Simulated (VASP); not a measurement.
Wanted: the native input for a VASP 6.6.1 run.

- Task: relaxation of cell and atoms
- Functional: PBE
- Potentials or basis: VASP PAW PBE potentials, release 64 (Si, As)
- Cutoff: 600 eV
- k mesh: 14 × 14 × 8
- Occupations: gaussian, width 0.1 eV
- Spin: no spin polarisation
- Dipole correction: no
- Further INCAR settings: ALGO = Normal; EDIFF = 1e-07; IBRION = 2; EDIFFG = -0.01; NSW = 100; ISIF = 3

The structure of Si3As lies in POSCAR:

```
Si3As
1.0
    3.2481978107      0.0000000000      0.0000000000
    0.0000000000      3.2481978107      0.0000000000
    0.0000000000      0.0000000000      6.0022460941
Si As
3 1
Direct
    0.5000000000      0.5000000000      0.2798349562
    0.5000000000      0.5000000000      0.7201650438
    0.0000000000      0.0000000000      0.5000000000
    0.0000000000      0.0000000000      0.0000000000
```

The cell was built from a structure type or drawn by symmetry, and may not be a known phase.

One way to write it, as run:

INCAR

```
PREC = Accurate
ENCUT = 600
EDIFF = 1E-7
ISMEAR = 0
SIGMA = 0.1
LREAL = False
LASPH = True
NELM = 100
ALGO = Normal
ISIF = 3
LWAVE = False
LCHARG = False
GGA = PE
IBRION = 2
NSW = 100
EDIFFG = -0.01
```

KPOINTS

```
Automatic mesh
0
Gamma
  14 14 8
```

Potentials or basis: VASP PAW PBE potentials, release 64 (Si, As).

The run is started by

```console
$ cat potpaw_PBE.64/Si/POTCAR potpaw_PBE.64/As/POTCAR > POTCAR
$ mpirun -np 1 vasp_std > vasp.out
```

It gave:

The relaxed volume is 15.93 Å³/atom, the relaxed cell is a = 3.324 Å, b = 3.324 Å, c = 5.767 Å, α = 90.00°, β = 90.00°, γ = 90.00° and the space group after relaxing (to 0.1 Å) is P4/mmm (No. 123). The energy gained by relaxing is 7.1 meV/atom and the ionic steps are 19. The pressure after relaxing is 0.0 GPa.

Caveat: the highest band isn't always empty, so the run may have too few bands.

Run time: 33 min on 1 thread of Intel Xeon 8259CL, with other jobs on the host, peak memory 0.34 GiB.

A closer look at the VASP input:

The output of the VASP run above holds a warning:

```
Your highest band is occupied at some k-points! Unless you are
performing a calculation for an insulator or semiconductor, without
unoccupied bands, you have included TOO FEW BANDS!! Please increase
the parameter NBANDS in file INCAR to ensure that the highest band
is unoccupied at all k-points. It is always recommended to include
a few unoccupied bands to accelerate the convergence of
molecular-dynamics runs (even for insulators or semiconductors),
since the presence of unoccupied bands improves wavefunction
prediction and helps to suppress 'band-crossings'.
```

With 12 bands the highest one wasn't always empty. A run without an empty band can't tell whether further states should be occupied, and if they should, its results are off.

So the calculation was run again with this line in the INCAR, all else as before:

```
NBANDS = 18
```

The warning no longer appears.

|  | first run | second run |
| --- | --- | --- |
| relaxed volume per atom (Å³) | 15.93 | 15.93 |
| relaxed length of the first cell vector (Å) | 3.324 | 3.324 |
| relaxed length of the third cell vector (Å) | 5.767 | 5.767 |

Here the values hardly move, which could only be known by checking.

Both runs used VASP 6.6.1, the later one in a build with local bug fixes. The second took 23 min on one core of an Intel Xeon Platinum 8375C, on a shared host.
